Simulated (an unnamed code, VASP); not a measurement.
# Cross-check of W2N between VASP and the unnamed code

Wanted: the spread between two codes on one cell, functional and k mesh. The cell is taken from a series of runs on this material, whose earlier steps may have relaxed, scaled, displaced or heated it; both programs get it as it stands.

Main program and level: unnamed code; plane waves, with VASP 6.6.1 beside it; PBE.

## 1. The structure

The cell holds 3 atoms: 1 N and 2 W. Its edges and angles: a = 2.919 Å, b = 2.815 Å, c = 29.624 Å, α = 90.0°, β = 90.0°, γ = 121.2°. Vacuum lies along c.

As a file:

```xyz
3
Lattice="2.9187 0.0000 0.0000 -1.4593 2.4073 0.0000 0.0000 0.0000 29.6237" Properties=species:S:1:pos:R:3
N     0.0000    0.0000   10.0000
W     0.0000    1.6413   11.3948
W     1.4593    0.7659    8.6052
```

## 2. VASP: zone-centre phonons, PBE

Second derivatives magnify differences that forces hide, and they need a tight electronic threshold.

Lines of VASP's logs that name or quote its potential files are left out.

Contents of INCAR:

```
SYSTEM = W2N
PREC = Accurate
ENCUT = 600
EDIFF = 1E-08
NELM = 120
ISMEAR = 1
SIGMA = 0.2
LREAL = .FALSE.
ALGO = Normal
GGA = PE
NBANDS = 14
LASPH = .TRUE.
LORBIT = 11
LWAVE = .FALSE.
LCHARG = .FALSE.
ISIF = 2
LDIPOL = .TRUE.
IDIPOL = 3
DIPOL = 0.5 0.5 0.338
LVHAR = .TRUE.
IBRION = 8
GGA_COMPAT = .FALSE.
NELMDL = -8
KPAR = 2
```

Contents of POSCAR:

```
W2N
1.0
    2.9186573053      0.0000000000      0.0000000000
   -1.4593286527      2.4072679729      0.0000000000
    0.0000000000      0.0000000000     29.6237063742
N W
1 2
Direct
    0.0000000000      0.0000000000      0.3375674831
    0.3409123853      0.6818247706      0.3846522305
    0.6590876147      0.3181752294      0.2904827357
```

Contents of KPOINTS:

```
Automatic mesh
0
Gamma
18 18 1
0 0 0
```

Potentials, in the order of the species: N and W (PBE family, release 64).

The run is started by

```
$ mpirun -np 2 vasp_std
```

Numbers of over 12 decimals in the logs are rounded to 6 here.

The program printed:

```text
[banner, memory and clock lines left out]
running    2 mpi-ranks, on    1 nodes
 distrk:  each k-point on    1 cores,    2 groups
 distr:  one band on    1 cores,    1 groups

 POSCAR found type information on POSCAR N W
 POSCAR found :  2 types and       3 ions
 LDA part: xc-table for (Slater+PW92), standard interpolation
 POSCAR, INCAR and KPOINTS ok, starting setup
 FFT: planning ... GRIDC
 FFT: planning ... GRID_SOFT
 FFT: planning ... GRID
 WAVECAR not read
 entering main loop
       N       E                     dE             d eps       ncg     rms          rms(c)
DAV:   1     0.125092159920E+03    0.12509E+03   -0.58584E+03  2548   0.950E+02
DAV:   2    -0.169382391303E+02   -0.14203E+03   -0.13439E+03  4456   0.194E+02
DAV:   3    -0.344225733541E+02   -0.17484E+02   -0.17006E+02  3600   0.830E+01
DAV:   4    -0.350937633489E+02   -0.67119E+00   -0.64688E+00  3652   0.182E+01
DAV:   5    -0.351171481918E+02   -0.23385E-01   -0.23250E-01  3686   0.274E+00
DAV:   6    -0.351179939283E+02   -0.84574E-03   -0.84539E-03  3940   0.430E-01
DAV:   7    -0.351180044875E+02   -0.10559E-04   -0.10559E-04  3732   0.422E-02
DAV:   8    -0.351180048254E+02   -0.33784E-06   -0.33787E-06  3894   0.512E-03    0.320E+01
DAV:   9    -0.318527361769E+02    0.32653E+01   -0.15818E+01  3726   0.283E+01    0.123E+01
DAV:  10    -0.314849694746E+02    0.36777E+00   -0.25759E+00  3410   0.128E+01    0.725E+00
DAV:  11    -0.313887335827E+02    0.96236E-01   -0.50439E-01  3578   0.577E+00    0.103E+00
DAV:  12    -0.313791774812E+02    0.95561E-02   -0.46127E-02  3220   0.163E+00    0.621E-01
DAV:  13    -0.313785341258E+02    0.64336E-03   -0.42919E-03  3548   0.465E-01    0.750E-02
DAV:  14    -0.313784184112E+02    0.11571E-03   -0.31196E-04  3234   0.142E-01    0.314E-02
[...]
DAV:  22    -0.313785059448E+02   -0.53786E-05   -0.24392E-07  2906   0.114E-03    0.240E-04
DAV:  23    -0.313785087686E+02   -0.28237E-05   -0.66324E-08  2646   0.648E-04    0.117E-04
DAV:  24    -0.313785100883E+02   -0.13197E-05   -0.33246E-08  2538   0.494E-04    0.160E-04
DAV:  25    -0.313785106120E+02   -0.52367E-06   -0.95282E-09  2246   0.340E-04    0.961E-05
DAV:  26    -0.313785107853E+02   -0.17332E-06   -0.20739E-09  2016   0.180E-04    0.662E-05
DAV:  27    -0.313785108488E+02   -0.63561E-07   -0.88151E-10  1700   0.105E-04    0.419E-05
DAV:  28    -0.313785108704E+02   -0.21584E-07   -0.33813E-10  1580   0.726E-05    0.168E-05
DAV:  29    -0.313785108766E+02   -0.62130E-08   -0.57867E-11  1430   0.386E-05
   1 F= -.31378511E+02 E0= -.31378320E+02  d E =-.574009E-03
 Linear response reoptimize wavefunctions to high precision
DAV:   1    -0.313785108804E+02   -0.37198E-08   -0.22552E-11  2066   0.250E-05
DAV:   2    -0.313785108803E+02    0.39108E-10    0.19959E-11  1436   0.785E-06
 Linear response DOF=           6
 Linear response progress:
  Degree of freedom:   1/  6
       N       E                     dE             d eps       ncg     rms          rms(c)
RMM:   1    -0.223959668968E+00   -0.22396E+00    0.23067E-01  5881   0.322E+00
RMM:   2    -0.226544623887E+00   -0.25850E-02   -0.96896E-03  4148   0.708E-01    0.267E-01
RMM:   3    -0.227680194660E+00   -0.11356E-02   -0.14247E-03  4291   0.213E-01    0.147E-01
RMM:   4    -0.229328662703E+00   -0.16485E-02   -0.63123E-04  3904   0.159E-01    0.265E-02
RMM:   5    -0.229235578136E+00    0.93085E-04   -0.46720E-05  4622   0.431E-02    0.469E-03
RMM:   6    -0.229192878592E+00    0.42700E-04   -0.29028E-06  4646   0.891E-03    0.107E-03
RMM:   7    -0.229179718098E+00    0.13160E-04   -0.52988E-08  4703   0.188E-03    0.509E-04
RMM:   8    -0.229179360208E+00    0.35789E-06   -0.56117E-08  4819   0.576E-04    0.117E-04
RMM:   9    -0.229179759250E+00   -0.39904E-06   -0.87742E-08  4928   0.200E-04    0.520E-05
RMM:  10    -0.229179663924E+00    0.95326E-07   -0.84470E-09  4831   0.788E-05    0.145E-05
RMM:  11    -0.229179614221E+00    0.49704E-07    0.16725E-09  4706   0.505E-05    0.618E-06
RMM:  12    -0.229179686887E+00   -0.72667E-07   -0.13289E-08  4914   0.333E-05    0.135E-06
RMM:  13    -0.229179692883E+00   -0.59961E-08    0.67545E-09  4896   0.251E-05    0.793E-07
 first order change of Fermi-energy   0.90682E-02
 force on displaced ion       1 direction 1 :  -3.609   0.000   0.000
 Linear response progress:
  Degree of freedom:   2/  6
       N       E                     dE             d eps       ncg     rms          rms(c)
RMM:   1    -0.224873272469E+00   -0.22487E+00    0.20133E-01  5792   0.319E+00
RMM:   2    -0.226082703661E+00   -0.12094E-02   -0.10289E-02  4121   0.695E-01    0.260E-01
RMM:   3    -0.227300551736E+00   -0.12178E-02   -0.15363E-03  4285   0.215E-01    0.142E-01
RMM:   4    -0.229269824983E+00   -0.19693E-02   -0.74807E-04  4093   0.168E-01    0.914E-02
RMM:   5    -0.228998114410E+00    0.27171E-03   -0.18953E-04  4265   0.757E-02    0.267E-02
RMM:   6    -0.228928964887E+00    0.69150E-04   -0.16926E-05  4243   0.245E-02    0.363E-03
RMM:   7    -0.228877218517E+00    0.51746E-04   -0.18359E-06  4676   0.665E-03    0.100E-03
RMM:   8    -0.228874246498E+00    0.29720E-05   -0.17804E-08  4610   0.156E-03    0.385E-04
RMM:   9    -0.228873608225E+00    0.63827E-06    0.25594E-08  4917   0.505E-04    0.114E-04
RMM:  10    -0.228874033287E+00   -0.42506E-06   -0.80328E-08  4845   0.198E-04    0.496E-05
[...]
RMM:  14    -0.267659601050E+00    0.18638E-05    0.69943E-08  4657   0.486E-04    0.687E-05
RMM:  15    -0.267658095619E+00    0.15054E-05    0.77345E-08  4670   0.384E-04    0.352E-05
RMM:  16    -0.267657250198E+00    0.84542E-06    0.71093E-08  4633   0.175E-04    0.153E-05
RMM:  17    -0.267657050344E+00    0.19985E-06   -0.23048E-07  4680   0.968E-05    0.471E-06
RMM:  18    -0.267657025476E+00    0.24868E-07    0.20923E-09  4483   0.753E-05    0.586E-06
RMM:  19    -0.267657109679E+00   -0.84203E-07   -0.23894E-08  4467   0.469E-05    0.622E-06
RMM:  20    -0.267657194818E+00   -0.85139E-07   -0.16850E-09  4396   0.327E-05    0.428E-06
RMM:  21    -0.267657372201E+00   -0.17738E-06    0.16569E-08  4211   0.340E-05    0.166E-06
RMM:  22    -0.267657427236E+00   -0.55034E-07    0.23832E-08  4411   0.279E-05    0.648E-07
RMM:  23    -0.267657444361E+00   -0.17125E-07    0.20738E-08  4048   0.260E-05    0.234E-07
RMM:  24    -0.267657447885E+00   -0.35235E-08    0.25432E-08  2938   0.249E-05    0.122E-07
 first order change of Fermi-energy   0.19893E-02
 force on displaced ion       1 direction 3 :   0.000  -0.545 -15.785
 Linear response progress:
  Degree of freedom:   4/  6
       N       E                     dE             d eps       ncg     rms          rms(c)
RMM:   1    -0.110016562254E+00   -0.11002E+00   -0.98633E-02  7787   0.200E+00
RMM:   2    -0.107469046115E+00    0.25475E-02   -0.46494E-03  7070   0.436E-01    0.201E-01
RMM:   3    -0.106543095630E+00    0.92595E-03   -0.67452E-04  7655   0.131E-01    0.119E-01
RMM:   4    -0.106011444007E+00    0.53165E-03   -0.58419E-04  7460   0.145E-01    0.260E-02
RMM:   5    -0.106025683495E+00   -0.14239E-04   -0.61912E-05  8331   0.336E-02    0.244E-02
RMM:   6    -0.106017385212E+00    0.82983E-05   -0.12970E-05  7773   0.174E-02    0.257E-03
RMM:   7    -0.106020497544E+00   -0.31123E-05   -0.14640E-06  8608   0.450E-03    0.810E-04
RMM:   8    -0.106019605082E+00    0.89246E-06    0.33481E-08  8735   0.117E-03    0.358E-04
RMM:   9    -0.106019205480E+00    0.39960E-06    0.71575E-09  8649   0.465E-04    0.723E-05
RMM:  10    -0.106018944702E+00    0.26078E-06   -0.10889E-07  8892   0.188E-04    0.343E-05
RMM:  11    -0.106018954937E+00   -0.10235E-07   -0.52444E-08  8778   0.830E-05    0.937E-06
RMM:  12    -0.106018969869E+00   -0.14932E-07   -0.11740E-08  9230   0.430E-05    0.404E-06
RMM:  13    -0.106018978830E+00   -0.89608E-08   -0.56862E-09  8840   0.307E-05    0.910E-07
 first order change of Fermi-energy  -0.46853E-02
 force on displaced ion       2 direction 1 :  -2.746   0.005   0.007
 Linear response progress:
  Degree of freedom:   5/  6
       N       E                     dE             d eps       ncg     rms          rms(c)
RMM:   1    -0.110583331466E+00   -0.11058E+00   -0.10086E-01  4286   0.202E+00
RMM:   2    -0.107791942011E+00    0.27914E-02   -0.45742E-03  3913   0.435E-01    0.203E-01
RMM:   3    -0.106729598176E+00    0.10623E-02   -0.70247E-04  4173   0.138E-01    0.120E-01
[... 3 lines left out ...]
RMM:   7    -0.106141727938E+00   -0.21297E-05   -0.13070E-06  4748   0.557E-03    0.101E-03
RMM:   8    -0.106141739542E+00   -0.11604E-07   -0.88261E-08  4726   0.145E-03    0.519E-04
RMM:   9    -0.106141088732E+00    0.65081E-06    0.24781E-07  4739   0.583E-04    0.113E-04
RMM:  10    -0.106140870387E+00    0.21835E-06   -0.19255E-07  4938   0.201E-04    0.438E-05
RMM:  11    -0.106140814219E+00    0.56168E-07    0.15293E-08  4740   0.108E-04    0.253E-05
RMM:  12    -0.106140836248E+00   -0.22029E-07    0.36959E-08  4608   0.102E-04    0.129E-05
RMM:  13    -0.106140855603E+00   -0.19356E-07    0.66167E-08  4688   0.790E-05    0.732E-06
RMM:  14    -0.106140853629E+00    0.19742E-08    0.10262E-09  4639   0.620E-05    0.330E-06
 first order change of Fermi-energy  -0.92250E-01
 force on displaced ion       2 direction 2 :   0.000  -2.955  -0.442
 Linear response progress:
  Degree of freedom:   6/  6
       N       E                     dE             d eps       ncg     rms          rms(c)
RMM:   1    -0.182494700052E+00   -0.18249E+00   -0.25588E-02  6687   0.277E+00
RMM:   2    -0.175478109435E+00    0.70166E-02   -0.13416E-02  4084   0.999E-01    0.824E-01
RMM:   3    -0.408402465567E+00   -0.23292E+00   -0.28684E-01  5713   0.203E+00    0.239E+00
RMM:   4    -0.147326005311E+00    0.26108E+00   -0.12045E-01  5041   0.146E+00    0.331E-01
RMM:   5    -0.147177625483E+00    0.14838E-03   -0.43880E-03  4620   0.300E-01    0.761E-02
RMM:   6    -0.147364990204E+00   -0.18736E-03   -0.18545E-04  4292   0.738E-02    0.256E-02
RMM:   7    -0.147454852810E+00   -0.89863E-04   -0.21926E-05  4594   0.256E-02    0.113E-02
RMM:   8    -0.147506563696E+00   -0.51711E-04   -0.63179E-06  4745   0.964E-03    0.424E-03
RMM:   9    -0.147545095164E+00   -0.38531E-04   -0.17221E-06  4721   0.462E-03    0.250E-03
RMM:  10    -0.147596016950E+00   -0.50922E-04   -0.19547E-06  4548   0.436E-03    0.103E-03
RMM:  11    -0.147606369158E+00   -0.10352E-04   -0.50904E-07  4755   0.255E-03    0.496E-04
RMM:  12    -0.147618768469E+00   -0.12399E-04    0.27501E-07  4583   0.189E-03    0.258E-04
RMM:  13    -0.147617531756E+00    0.12367E-05    0.33546E-07  4733   0.115E-03    0.152E-04
RMM:  14    -0.147614676690E+00    0.28551E-05   -0.45497E-07  4711   0.910E-04    0.786E-05
[...]
RMM:  18    -0.147611703888E+00    0.15130E-06    0.20038E-07  4500   0.891E-05    0.768E-06
RMM:  19    -0.147611733058E+00   -0.29170E-07    0.24722E-08  4773   0.441E-05    0.619E-06
RMM:  20    -0.147611875028E+00   -0.14197E-06   -0.20161E-08  4471   0.379E-05    0.608E-06
RMM:  21    -0.147612055894E+00   -0.18087E-06   -0.68323E-09  4345   0.267E-05    0.413E-06
RMM:  22    -0.147612265761E+00   -0.20987E-06   -0.55541E-09  4110   0.261E-05    0.166E-06
RMM:  23    -0.147612329802E+00   -0.64041E-07   -0.85419E-09  4387   0.200E-05    0.496E-07
RMM:  24    -0.147612351955E+00   -0.22153E-07   -0.25859E-09  4041   0.179E-05    0.201E-07
RMM:  25    -0.147612349396E+00    0.25595E-08   -0.27333E-09  2515   0.164E-05    0.139E-07
 first order change of Fermi-energy  -0.52236E+00
 force on displaced ion       2 direction 3 :   0.000  -0.463 -13.133
 Linear response finished
```

Parts of OUTCAR (step 2):

```text
ion  position               nearest neighbor table
   1  0.000  0.000  0.338-   2 2.15   3 2.15   3 2.16   2 2.16   2 2.16   3 2.16
   2  0.341  0.682  0.385-   1 2.15   1 2.16   1 2.16   3 3.18   3 3.27   3 3.27
   3  0.659  0.318  0.290-   1 2.15   1 2.16   1 2.16   2 3.18   2 3.27   2 3.27

  LATTYP: Found a base centered orthorhombic cell.
 ALAT       =     2.9186573053
 B/A-ratio  =     1.6495721978
 C/A-ratio  =    10.1497720614

 Subroutine GETGRP returns: Found  4 space group operations
 (whereof  2 operations were pure point group operations)

The static configuration has the point symmetry C_1h.
 The point group associated with its full space group is C_2h.

 Found     91 irreducible k-points:

   k-points           NKPTS =     91   k-points in BZ     NKDIM =     91   number of bands    NBANDS=     14

   dimension x,y,z NGX =    24 NGY =   24 NGZ =  240
   dimension x,y,z NGXF=    48 NGYF=   48 NGZF=  480

   ENCUT  =  600.0 eV  44.10 Ry    6.64 a.u.   5.83  5.62 59.17*2*pi/ulx,y,z

   NELECT =      17.0000    total number of electrons

 k-points in reciprocal lattice and weights: Automatic mesh
   0.00000000  0.00000000  0.00000000       0.003
   0.05555556  0.00000000  0.00000000       0.012
   0.11111111  0.00000000  0.00000000       0.012
   0.16666667  0.00000000  0.00000000       0.012
   0.22222222  0.00000000  0.00000000       0.012
   0.27777778  0.00000000  0.00000000       0.012
   0.33333333  0.00000000  0.00000000       0.012
   0.38888889  0.00000000  0.00000000       0.012
   0.44444444  0.00000000  0.00000000       0.012
[...]
0.11111111  0.44444444  0.00000000       0.006
   0.00000000  0.50000000  0.00000000       0.003

 dipolmoment           0.000000      0.000000     -0.000000 electrons x Angstroem

 average (electrostatic) potential at core
       1 -73.5866       2 -49.1838       3 -49.1838

  Total       -4.1970140     -2.2082229     -0.1421644      0.0000000      0.0015387     -0.0000000
  in kB      -32.3075527    -16.9983414     -1.0943454      0.0000000      0.0118447     -0.0000000
  external PRESSURE =     -16.8000798 kB  Pullay stress =       0.0000000 kB

  energy-cutoff  :      600.00
  volume of cell :      208.14
      direct lattice vectors                 reciprocal lattice vectors
     2.918657305  0.000000000  0.000000000     0.342623301  0.207704338  0.000000000
    -1.459328653  2.407267973  0.000000000     0.000000000  0.415408675  0.000000000
     0.000000000  0.000000000 29.623706374     0.000000000  0.000000000  0.033756748

 POSITION                                       TOTAL-FORCE (eV/Angst)
 -----------------------------------------------------------------------------------
      0.00000      0.00000     10.00000        -0.000000      0.000000      0.000000
     -0.00000      1.64133     11.39482        -0.000000      0.000591     -0.038432
      1.45933      0.76593      8.60518         0.000000     -0.000591      0.038432
 -----------------------------------------------------------------------------------
    total drift:                               -0.000000      0.000000     -0.000003

 Eigenvectors and eigenvalues of the dynamical matrix
 ----------------------------------------------------

   1 f  =   17.154076 THz   107.782236 2PiTHz  572.198371 cm-1    70.943524 meV
             X         Y         Z           dx          dy          dz
      0.000000  0.000000 10.000000    -0.000000    0.042519    0.967649
     -0.000000  1.641335 11.394825     0.000000   -0.005829   -0.175755
      1.459329  0.765933  8.605175     0.000000   -0.005829   -0.175755

   2 f  =    8.088116 THz    50.819134 2PiTHz  269.790521 cm-1    33.449746 meV
             X         Y         Z           dx          dy          dz
      0.000000  0.000000 10.000000    -0.981398    0.000000   -0.000000
     -0.000000  1.641335 11.394825     0.135755   -0.000000    0.000000
      1.459329  0.765933  8.605175     0.135755   -0.000000    0.000000

   3 f  =    6.831434 THz    42.923169 2PiTHz  227.872126 cm-1    28.252530 meV
             X         Y         Z           dx          dy          dz
      0.000000  0.000000 10.000000     0.000000    0.980587   -0.040742
     -0.000000  1.641335 11.394825    -0.000000   -0.135186    0.010941
      1.459329  0.765933  8.605175    -0.000000   -0.135186    0.010941

   4 f  =    4.210418 THz    26.454836 2PiTHz  140.444423 cm-1    17.412881 meV
             X         Y         Z           dx          dy          dz
      0.000000  0.000000 10.000000     0.000000    0.000000   -0.000000
     -0.000000  1.641335 11.394825    -0.000000    0.044962    0.705676
      1.459329  0.765933  8.605175     0.000000   -0.044962   -0.705676

   5 f  =    2.466501 THz    15.497484 2PiTHz   82.273625 cm-1    10.200625 meV
             X         Y         Z           dx          dy          dz
      0.000000  0.000000 10.000000    -0.000000    0.000000   -0.000000
     -0.000000  1.641335 11.394825     0.000000   -0.705676    0.044962
      1.459329  0.765933  8.605175    -0.000000    0.705676   -0.044962

   6 f  =    2.211371 THz    13.894457 2PiTHz   73.763413 cm-1     9.145494 meV
             X         Y         Z           dx          dy          dz
      0.000000  0.000000 10.000000     0.000000   -0.000000   -0.000000
     -0.000000  1.641335 11.394825     0.707107    0.000000   -0.000000
      1.459329  0.765933  8.605175    -0.707107   -0.000000    0.000000

   7 f/i=    0.001139 THz     0.007159 2PiTHz    0.038004 cm-1     0.004712 meV
             X         Y         Z           dx          dy          dz
      0.000000  0.000000 10.000000     0.000000    0.191358    0.000165
     -0.000000  1.641335 11.394825     0.000000    0.694039    0.000585
      1.459329  0.765933  8.605175     0.000000    0.694039    0.000585

   8 f/i=    0.003830 THz     0.024062 2PiTHz    0.127739 cm-1     0.015838 meV
             X         Y         Z           dx          dy          dz
      0.000000  0.000000 10.000000     0.191986   -0.000000   -0.000000
     -0.000000  1.641335 11.394825     0.693953   -0.000000   -0.000000
      1.459329  0.765933  8.605175     0.693953   -0.000000   -0.000000

   9 f/i=    1.008750 THz     6.338160 2PiTHz   33.648264 cm-1     4.171851 meV
             X         Y         Z           dx          dy          dz
      0.000000  0.000000 10.000000    -0.000000    0.004918   -0.248990
     -0.000000  1.641335 11.394825    -0.000000   -0.000071   -0.684828
      1.459329  0.765933  8.605175    -0.000000   -0.000071   -0.684828

 ELASTIC MODULI CONTR FROM IONIC RELAXATION (kBar)
 Direction    XX          YY          ZZ          XY          YZ          ZX
 --------------------------------------------------------------------------------
 XX        -419.7926   -280.4079   -369.6587      0.0000     32.8151     -0.0000
 YY        -280.4079   -387.1922   -370.3700      0.0000    -50.8258      0.0000
 ZZ        -369.6587   -370.3700   -401.7538      0.0000    -16.0308      0.0000
 XY           0.0000      0.0000      0.0000    -43.3401      0.0000     58.2150
 YZ          32.8151    -50.8258    -16.0308      0.0000    -29.0393      0.0000
 ZX          -0.0000      0.0000      0.0000     58.2150      0.0000    -78.1952
 --------------------------------------------------------------------------------

 vacuum level on the upper side and lower side of the slab         2.527         2.527
```

This run has no spin polarisation, so a moment on W, if there is one, isn't seen. Its electron count is odd, so without a moment it is a metal by construction. Energies printed during the response cycles are not total energies of the cell. The data set W keeps the semicore shell frozen, which is cheaper and a little less accurate.

## A fault in the set-up: the dipole correction in a response run

The input of VASP's phonon run in step 2 combines linear response (IBRION = 8) with the dipole correction (LDIPOL). VASP doesn't warn of that, but in this version the combination can spoil the modes that move atoms along the normal. The modes show it: a free slab can be moved in any direction at no cost, so three of them must be zero, yet only two lie within 10 cm⁻¹ of zero.

The rerun leaves the dipole correction out. Changes to INCAR:

```diff
-LDIPOL = .TRUE.
-IDIPOL = 3
-DIPOL = 0.5 0.5 0.338
-LVHAR = .TRUE.
-KPAR = 2
+KPAR = 8
```

KPAR shares the k points among the ranks. The runs side by side:

| run | LDIPOL |
| --- | --- |
| first run | on |
| rerun | off |
| finite displacements | on |

The modes in cm⁻¹, with imaginary ones negative and each column sorted, so that a row need not be the same vibration throughout:

| no. | first run | rerun | finite displacements |
| --- | --- | --- | --- |
| 1 | -33.6 | -0.5 | -0.1 |
| 2 | -0.1 | -0.1 | 0.0 |
| 3 | 0.0 | 0.0 | 0.0 |
| 4 | 73.8 | 73.8 | 73.8 |
| 5 | 82.3 | 82.3 | 82.3 |
| 6 | 140.4 | 140.6 | 140.3 |
| 7 | 227.9 | 227.9 | 226.8 |
| 8 | 269.8 | 269.8 | 269.4 |
| 9 | 572.2 | 615.6 | 615.6 |

Finite displacements (IBRION = 6) are an independent check, and do work with the dipole correction. Row by row, the rerun and that check differ by at most 1.2 cm⁻¹. Differences are taken before rounding. The first run was on 2 MPI ranks of AMD EPYC 9R45 (Zen 5), shared host. The new runs used another build of VASP 6.6.1, on 8 MPI ranks of AMD EPYC (Zen 3) in a virtual machine, shared host.

Row by row, the first run and the rerun differ most at no. 1 (-33.6 against -0.5 cm⁻¹) and no. 9 (572.2 against 615.6 cm⁻¹). These values supersede the first ones. Other numbers and conclusions above still rest on the first settings, and may be off too.

(Part 1 of 2 ends here.)

[Lines on the potential files, build, host, timing and source positions are cut from VASP's logs without a mark.]

[Logs are printed without paths, hosts, clocks, repeated set-up lines and the standing remarks that a program may print on its own settings, such as how far it seeks lower states.]

[Hosts, paths, dates, database ids (printed as entryN), source tags and the programs' standing remarks are cut or masked in the printed files.]

[VASP runs that did not converge can be left out without a line of their own.]
